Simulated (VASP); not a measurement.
# HfO2 (Fm-3m) in VASP: notebook, part 2 of 2

VASP 6.6.1.

### 3 G0W0 quasiparticle levels, PBE

POSCAR reads:

```
HfO2
1.0
    0.0000000000      2.5291823190      2.5291823190
    2.5291823190      0.0000000000      2.5291823190
    2.5291823190      2.5291823190      0.0000000000
Hf O
1 2
Direct
    0.0000000000      0.0000000000      0.0000000000
    0.2500000000      0.2500000000      0.2500000000
    0.7500000000      0.7500000000      0.7500000000
```

INCAR.step1 reads:

```
SYSTEM = HfO2
PREC     = Accurate       ! precision mode
ENCUT    = 500            ! plane-wave cutoff, eV
EDIFF    = 1E-8           ! SCF threshold, eV
ISMEAR   = 0              ! smearing method
SIGMA    = 0.01           ! smearing width, eV
LREAL    = .False.        ! projectors in reciprocal space
LASPH    = .True.         ! aspherical terms in the spheres
NELM     = 100            ! most SCF steps
ALGO     = Normal         ! electronic algorithm
LWAVE    = .True.         ! write WAVECAR
LCHARG   = .False.        ! write CHGCAR
GGA      = PE             ! functional
```

INCAR.step2 reads:

```
SYSTEM = HfO2
PREC     = Accurate       ! precision mode
ENCUT    = 500            ! plane-wave cutoff, eV
EDIFF    = 1E-8           ! SCF threshold, eV
ISMEAR   = 0              ! smearing method
SIGMA    = 0.01           ! smearing width, eV
LREAL    = .False.        ! projectors in reciprocal space
LASPH    = .True.         ! aspherical terms in the spheres
NELM     = 1              ! most SCF steps
ALGO     = Exact          ! electronic algorithm
LWAVE    = .True.         ! write WAVECAR
LCHARG   = .False.        ! write CHGCAR
GGA      = PE             ! functional
NBANDS   = 42             ! bands
LOPTICS  = .True.         ! frequency-dependent dielectric function
ISTART   = 1
```

INCAR.step3 reads:

```
SYSTEM = HfO2
PREC     = Accurate       ! precision mode
ENCUT    = 500            ! plane-wave cutoff, eV
EDIFF    = 1E-8           ! SCF threshold, eV
ISMEAR   = 0              ! smearing method
SIGMA    = 0.01           ! smearing width, eV
LREAL    = .False.        ! projectors in reciprocal space
LASPH    = .True.         ! aspherical terms in the spheres
ALGO     = EVGW0          ! electronic algorithm
LWAVE    = .False.        ! write WAVECAR
LCHARG   = .False.        ! write CHGCAR
GGA      = PE             ! functional
NELMGW   = 1            
NBANDS   = 42             ! bands
ENCUTGW  = 100.0          ! cutoff of the response function
NOMEGA   = 48             ! frequency points
PRECFOCK = Fast         
ISTART   = 1            
NBANDSGW = 20
```

KPOINTS reads:

```
regular mesh
0
Gamma
  4 4 4
  0 0 0
```

Potentials or basis: VASP PAW PBE potentials, release 64 (Hf_sv_GW, O_GW).

On the command line:

```console
$ cat potpaw_PBE.64/Hf_sv_GW/POTCAR potpaw_PBE.64/O_GW/POTCAR > POTCAR
$ cp INCAR.step1 INCAR
$ mpirun -np 1 vasp_std > vasp.out
$ cp INCAR.step2 INCAR
$ mpirun -np 1 vasp_std > vasp.out
$ cp INCAR.step3 INCAR
$ mpirun -np 1 vasp_std > vasp.out
```

OUTCAR:

```text
SYSTEM = HfO2
   PREC = Accurate
   ENCUT = 500
   EDIFF = 1E-8
   ISMEAR = 0
   LREAL = .False.
   LASPH = .True.
   GGA = PE
   NELMGW = 1
   ENCUTGW = 100.0
   PRECFOCK = Fast
   ISTART = 1

 ion  position               nearest neighbor table
   1  0.000  0.000  0.000-   3 2.19   3 2.19   3 2.19   2 2.19   2 2.19   2 2.19   3 2.19   2 2.19

   2  0.250  0.250  0.250-   1 2.19   1 2.19   1 2.19   1 2.19
   3  0.750  0.750  0.750-   1 2.19   1 2.19   1 2.19   1 2.19

  LATTYP: Found a face centered cubic cell.
 ALAT       =     5.0583646380

  Lattice vectors:

 A1 = (   0.0000000000,   2.5291823190,   2.5291823190)
 A2 = (   2.5291823190,   0.0000000000,   2.5291823190)
 A3 = (   2.5291823190,   2.5291823190,   0.0000000000)

Analysis of symmetry for initial positions (statically):
=====================================================================
 Subroutine PRICEL returns:
 Original cell was already a primitive cell.

 Routine SETGRP: Setting up the symmetry group for a
 face centered cubic supercell.

 Subroutine GETGRP returns: Found 48 space group operations
 (whereof 48 operations were pure point group operations)
 out of a pool of 48 trial point group operations.

The static configuration has the point symmetry O_h .

Analysis of symmetry for dynamics (positions and initial velocities):
=====================================================================
 Subroutine PRICEL returns:
 Original cell was already a primitive cell.

 Routine SETGRP: Setting up the symmetry group for a
 face centered cubic supercell.

 Subroutine GETGRP returns: Found 48 space group operations
 (whereof 48 operations were pure point group operations)
 out of a pool of 48 trial point group operations.

The dynamic configuration has the point symmetry O_h .

 Subroutine INISYM returns: Found 48 space group operations
 (whereof 48 operations are pure point group operations),
 and found     1 'primitive' translations

----------------------------------------------------------------------------------------

                                     Primitive cell

  volume of cell :      32.3572

  direct lattice vectors                    reciprocal lattice vectors
     0.000000000  2.529182319  2.529182319    -0.197692351  0.197692351  0.197692351
     2.529182319  0.000000000  2.529182319     0.197692351 -0.197692351  0.197692351
     2.529182319  2.529182319  0.000000000     0.197692351  0.197692351 -0.197692351

  length of vectors
     3.576803937  3.576803937  3.576803937     0.342413197  0.342413197  0.342413197

  position of ions in fractional coordinates (direct lattice)
     0.000000000  0.000000000  0.000000000
     0.250000000  0.250000000  0.250000000
     0.750000000  0.750000000  0.750000000

  ion indices of the primitive-cell ions
   primitive index   ion index
                 1           1
                 2           2
                 3           3

----------------------------------------------------------------------------------------

 KPOINTS: regular mesh

Automatic generation of k-mesh.
 Grid dimensions read from file:
 generate k-points for:    4    4    4

 Generating k-lattice:

  Cartesian coordinates                     Fractional coordinates (reciprocal lattice)
    -0.049423088  0.049423088  0.049423088     0.250000000  0.000000000  0.000000000
     0.049423088 -0.049423088  0.049423088     0.000000000  0.250000000  0.000000000
     0.049423088  0.049423088 -0.049423088     0.000000000  0.000000000  0.250000000

  Length of vectors
     0.085603299  0.085603299  0.085603299

  Shift w.r.t. Gamma in fractional coordinates (k-lattice)
     0.000000000  0.000000000  0.000000000

 Subroutine IBZKPT returns following result:
 ===========================================

 Found      8 irreducible k-points:

 Following reciprocal coordinates:
            Coordinates               Weight
  0.000000  0.000000  0.000000      1.000000
  0.250000  0.000000  0.000000      8.000000
  0.500000  0.000000  0.000000      4.000000
  0.250000  0.250000  0.000000      6.000000
  0.500000  0.250000  0.000000     24.000000
 -0.250000  0.250000  0.000000     12.000000
  0.500000  0.500000  0.000000      3.000000
 -0.250000  0.500000  0.250000      6.000000
   k-points           NKPTS =      8   k-points in BZ     NKDIM =     64   number of bands    NBANDS=     42
   number of dos      NEDOS =    301   number of ions     NIONS =      3
   total plane-waves  NPLWV =  21952
   dimension x,y,z NGX =    28 NGY =   28 NGZ =   28
   dimension x,y,z NGXF=    56 NGYF=   56 NGZF=   56
   ions per type =               1   2
   NGX,Y,Z   is equivalent  to a cutoff of  13.01, 13.01, 13.01 a.u.
   NGXF,Y,Z  is equivalent  to a cutoff of  26.03, 26.03, 26.03 a.u.
 SYSTEM =  HfO2
   PREC   = accura    normal or accurate (medium, high low for compatibility)
   ISTART =      1    job   : 0-new  1-cont  2-samecut
   ICHARG =      0    charge: 1-file 2-atom 10-const
   ISPIN  =      1    spin polarized calculation?
   LNONCOLLINEAR =      F non collinear calculations
   LSORBIT =      F    spin-orbit coupling
   LASPH  =      T    aspherical Exc in radial PAW
   ENCUT  =  500.0 eV  36.75 Ry    6.06 a.u.   6.52  6.52  6.52*2*pi/ulx,y,z
   NELM   =     60;   NELMIN=  2; NELMDL=  0     # of ELM steps
   EDIFF  = 0.1E-07   stopping-criterion for ELM
   LREAL  =      F    real-space projection
   EDIFFG = 0.1E-06   stopping-criterion for IOM
   NSW    =      0    number of steps for IOM
   IBRION =     -1    ionic relax: 0-MD 1-quasi-New 2-CG
   NFREE  =      0    steps in history (QN), initial steepest desc. (CG)
   ISIF   =      0    stress and relaxation
   ISYM   =      3    0-nonsym 1-usesym 2-fastsym
   POTIM  = 0.5000    time-step for ionic-motion
   TEBEG  =    0.0;   TEEND  =   0.0 temperature during run
   PSTRESS=    0.0 pullay stress
   NELECT =      24.0000    total number of electrons
   NUPDOWN=      -1.0000    fix difference up-down
   EMIN   =  10.00;   EMAX   =-10.00  energy-range for DOS
   EFERMI =   0.00;   METHOD = LEGACY
   ISMEAR =     0;   SIGMA  =   0.01  broadening in eV -4-tet -1-fermi 0-gaus
   EFERMI_NEDOS =   21; number of points for ismear=-14 and -15
   IALGO  =     38    algorithm
   IMIX   =      4    mixing-type and parameters
     AMIX     =   0.40;   BMIX     =  1.00
     AMIX_MAG =   1.60;   BMIX_MAG =  1.00
  volume/ion in A,a.u.               =      10.79        72.79
  Fermi-wavevector in a.u.,A,eV,Ry     =   1.481910  2.800403 29.879166  2.196057
  Thomas-Fermi vector in A             =   2.595761
   LORBIT       =      0    0 simple, 1 ext, 2 COOP (PROOUT), +10 PAW based schemes
   GGA     = PE    functional components
   LHFCALC =     T    Hartree Fock is set to
   PRECFOCK=fast      Normal, Fast or Accurate (Low or Medium for compatibility)
   ENCUT4O =  -1.0   cutoff for four orbital integrals eV
   NKREDX  =     1    reduce k-point grid by
   NKREDY  =     1    reduce k-point grid by
   NKREDZ  =     1    reduce k-point grid by
   AEXX    =    1.0000 exact exchange contribution
   HFSCREEN=    0.0000 screening length (either q_TF or 0.3 A-1)
   HFSCREENC=   0.0000 screening length for correlation (either q_TF or 0.3 A-1)
   ENCUTFOCK=  -1.0 apply spherical cutoff to Coloumb kernel
   IVDW    =     0    specifies the selected vdW correction
   LEPSILON=     F    determine dielectric tensor
   LRPA    =     F    only Hartree local field effects (RPA)
   LRPAFORCE           =     F    calculate RPA forces
   ENCUTGW             = 100.0    cutoff for response function in eV
   ENCUTGWSOFT         =  80.0    soft cutoff for Coulomb kernel in GW response function in eV
   ENCUTLF             =  -1.0    cutoff for local field effects
   NELMGW              =     1    number of iterations in solving QP/BSE equation
   NELMHF              =     1    number of iterations in the inner HF iteration
   NKREDLFX            =     1    NKREDLFY  =   1   NKREDLFZ  =   1
 non-spin polarized calculation
 Gauss-broadening in eV      SIGMA  =   0.01
  energy-cutoff  :      500.00
  volume of cell :       32.36
 maximum number of plane-waves:       869
 NGX is ok and might be reduce to    28
  NGX = 16; NGY = 16; NGZ = 16
   NGX = 13   NGY = 13   NGZ = 13
 maximum number of plane-waves:        80
 NGX is ok and might be reduce to    14

 QP shifts <psi_nk| G(iteration)W_0 |psi_nk>: iteration 1
 for sc-GW calculations column KS-energies equals QP-energies in previous step
 and V_xc(KS)=  KS-energies - (<T + V_ion + V_H > + <T+V_H+V_ion>^1  + <V_x>^1)

 k-point   1 :       0.0000    0.0000    0.0000
  band No.  KS-energies  QP-energies   sigma(KS)   V_xc(KS)     V^pw_x(r,r')   Z            occupation Imag(sigma)

      1     -54.0972     -55.3746     -22.7177     -20.6396     -35.0659       0.6147       2.0000       2.0353
      2     -22.5633     -24.5797     -21.9425     -19.3339     -28.0515       0.7730       2.0000       0.6679
      3     -22.5633     -24.5797     -21.9425     -19.3339     -28.0515       0.7730       2.0000       0.6679
      4     -22.5633     -24.5797     -21.9425     -19.3339     -28.0515       0.7730       2.0000       0.6679
      5     -11.7552     -13.4993     -21.0178     -18.5346     -30.3609       0.7024       2.0000       1.5871
      6      -8.6489     -10.4549     -23.1810     -20.7255     -32.0627       0.7355       2.0000       1.3218
[... 12 lines left out ...]
     19      21.2480      22.3642      -8.9070     -10.2398      -4.2969       0.8375       0.0000      -0.4669
     20      21.2480      22.3642      -8.9070     -10.2398      -4.2969       0.8375       0.0000      -0.4669
[... 148 lines left out ...]
      1     -54.0780     -55.3975     -22.7426     -20.6528     -35.0644       0.6314       2.0000       2.0537
      2     -22.8684     -24.8612     -21.7442     -19.1309     -28.1654       0.7626       2.0000       0.8503
      3     -22.8684     -24.8612     -21.7442     -19.1309     -28.1654       0.7626       2.0000       0.8503
      4     -22.6927     -24.7219     -21.8841     -19.2334     -28.0859       0.7655       2.0000       0.7416
      5      -9.7727     -11.5551     -22.4589     -19.9984     -31.2763       0.7244       2.0000       1.3550
      6      -9.7727     -11.5551     -22.4589     -19.9984     -31.2763       0.7244       2.0000       1.3550
[... 12 lines left out ...]
     19      21.2871      22.5130     -12.7420     -14.2431      -7.8595       0.8167       0.0000      -0.6008
     20      23.1026      24.7355     -11.3247     -13.3301      -6.2420       0.8142       0.0000      -0.6714
```

Run time: 1.7 min. Hardware: 1 thread of Intel Xeon 8259CL, shared host; peak memory 0.28 GiB.

Results:

```
Quasiparticle gap                                   : 5.13 eV
Least direct quasiparticle gap                      : 5.13 eV
Band gap of the starting levels on the mesh         : 3.81 eV
Least direct gap of the starting levels on the mesh : 3.81 eV
```

Caveat: the k points lie up to 0.54 Å⁻¹ apart; screening cutoff and mesh are small and nothing is extrapolated, so the quasiparticle values aren't converged; spin-orbit coupling is left out, which moves the levels of the heavy elements.

A second look at the settings:

A setting needs another look in one of the VASP runs behind these results (HfO2, GW on PBE, 4×4×4 mesh). The frequency grid, with NOMEGA = 48 and OMEGAMAX left to VASP, is too coarse. By default VASP stretches the grid to reach the deepest valence level, and Hf_sv_GW holds deep semicore states, so few points are left for the transitions near the gap.

The run was repeated with these lines in the INCAR, all else as before:

```
NOMEGA = 96
OMEGAMAX = 30
```

A third run, with NOMEGA = 192, tests whether that is enough.

|  | first run | second run | third run |
| --- | --- | --- | --- |
| quasiparticle gap (eV) | 5.13 | 5.04 | 5.04 |

The coarse grid made the gap 0.09 eV too wide. Refining further doesn't move it, so about 5.04 eV is the value to keep from these settings. The k mesh, the bands and the response cutoff are unchanged, so this says nothing about their convergence.

All runs used VASP 6.6.1, the later ones in a build with local bug fixes that don't change this comparison. The second took 50 s on one core of an Intel Xeon 6975P-C, on a shared host.
